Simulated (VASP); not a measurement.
ScInTeSe:

```
CELL_PARAMETERS angstrom
4.15965 0.03062 0.00927
-2.05331 3.46037 -0.04529
0.03617 -0.18313 15.96420
ATOMIC_POSITIONS crystal
Sc 0.97504 0.98352 0.26479
Sc 0.97081 0.99445 0.72435
In 0.31307 0.65398 0.51269
In 0.60614 0.28067 0.99146
Te 0.36952 0.67528 0.16261
Te 0.33740 0.64784 0.84129
Se 0.68773 0.33169 0.35671
Se 0.68414 0.32247 0.64648
```

The cell was built by a generator and needn't be a form met in nature.

| Property | Result |
| --- | --- |
| Program | VASP 6.6.1 |
| Task | relaxation of cell and atoms |
| Functional | PBE |
| Potentials or basis | VASP PAW PBE potentials, release 64 (Sc_sv, In_d, Te, Se) |
| Cutoff | 520 eV |
| k mesh | 6 × 6 × 2 |
| Occupations | gaussian, width 0.15 eV |
| Spin | no spin polarisation |

At the start: pressure 1.2 GPa; volume 28.84 Å³/atom.

Task: How do energy, volume and symmetry change on relaxing?

Result: Over 27 steps the energy falls by 66.1 meV/atom and the volume is 28.39 Å³/atom (-1.6 %); space group Cm (No. 8, to 0.05 Å).

Step by step:
```
step  energy change (eV)  largest force (eV/Å)  pressure (GPa)  volume (Å³)
   1              0.0000                1.7247            1.16       230.76
   2             -0.3020                0.6604           -1.03       237.74
   3             -0.3209                0.4773           -1.49       239.95
   4             -0.4213                0.3901           -0.25       231.58
   5             -0.4333                0.5687            0.63       226.92
   6             -0.4755                0.3829            0.48       226.55
   7             -0.4814                0.3412            0.35       226.38
   8             -0.4960                0.1354           -0.29       228.99
   9             -0.4961                0.1305           -0.31       229.23
  10             -0.5034                0.1214           -0.05       227.71
  11             -0.5048                0.1504            0.14       226.82
  12             -0.5116                0.1278            0.15       226.99
  13             -0.5202                0.0837           -0.04       227.52
  14             -0.5202                0.1082           -0.10       227.46
  15             -0.5203                0.0826            0.00       227.49
  16             -0.5238                0.0579           -0.11       227.62
  17             -0.5243                0.0580           -0.10       227.66
  18             -0.5246                0.0646           -0.16       227.73
  19             -0.5260                0.0421            0.17       226.07
  20             -0.5262                0.0664            0.13       226.40
  21             -0.5277                0.0386            0.13       226.52
  22             -0.5277                0.0517            0.09       226.55
  23             -0.5277                0.0587            0.09       226.54
  24             -0.5277                0.0524            0.10       226.55
  25             -0.5281                0.0330           -0.14       227.63
  26             -0.5283                0.0384           -0.07       227.27
  27             -0.5288                0.0273           -0.08       227.12
```

Final structure:
```cif
data_structure
_symmetry_space_group_name_H-M 'P 1'
_symmetry_Int_Tables_number 1
_cell_length_a 4.0671
_cell_length_b 4.0742
_cell_length_c 15.8295
_cell_angle_alpha 90.068
_cell_angle_beta 90.014
_cell_angle_gamma 120.015
_cell_volume 227.12
loop_
_atom_site_label
_atom_site_type_symbol
_atom_site_fract_x
_atom_site_fract_y
_atom_site_fract_z
_atom_site_occupancy
Sc1 Sc 0.99850 0.98964 0.26339 1
Sc2 Sc 0.98976 0.98427 0.73685 1
In1 In 0.33040 0.65583 0.49963 1
In2 In 0.65064 0.31327 0.00000 1
Te1 Te 0.32893 0.65393 0.15153 1
Te2 Te 0.32162 0.64998 0.84881 1
Se1 Se 0.66653 0.32447 0.35467 1
Se2 Se 0.65748 0.31851 0.64550 1
```

Timing: the PBE cell relaxation behind this (8 atoms in its input) took 8.4 min of wall time on 4 MPI ranks of Intel Xeon 6975P-C (Granite Rapids). Launch command: `mpirun -np 4 vasp_std > vasp.out`. The host was shared, so the time is rough.

A closer look at the VASP input:

The output of the VASP run above holds a warning:

```
You have a (more or less) 'small supercell' and for smaller cells
it is recommended to use the reciprocal-space projection scheme!
The real-space optimization is not efficient for small cells and it
is also less accurate ...
Therefore, set LREAL=.FALSE. in the INCAR file.
```

LREAL = Auto evaluates the projectors on a real-space grid. That approximation is meant to save time in large cells, and LREAL = .FALSE. avoids its error.

The run was repeated with this line in the INCAR, all else as before:

```
LREAL = .FALSE.
```

The warning no longer appears.

|  | first run | second run |
| --- | --- | --- |
| relaxed volume per atom (Å³) | 28.39 | 28.34 |
| relaxed length of the first cell vector (Å) | 4.067 | 4.067 |
| relaxed length of the second cell vector (Å) | 4.074 | 4.068 |
| relaxed length of the third cell vector (Å) | 15.829 | 15.823 |

Here the values hardly move, which could only be known by checking.

Both runs used VASP 6.6.1, the later one in a build with local bug fixes. The second took 57 min on one core of an Intel Xeon 6975P-C, on a shared host.
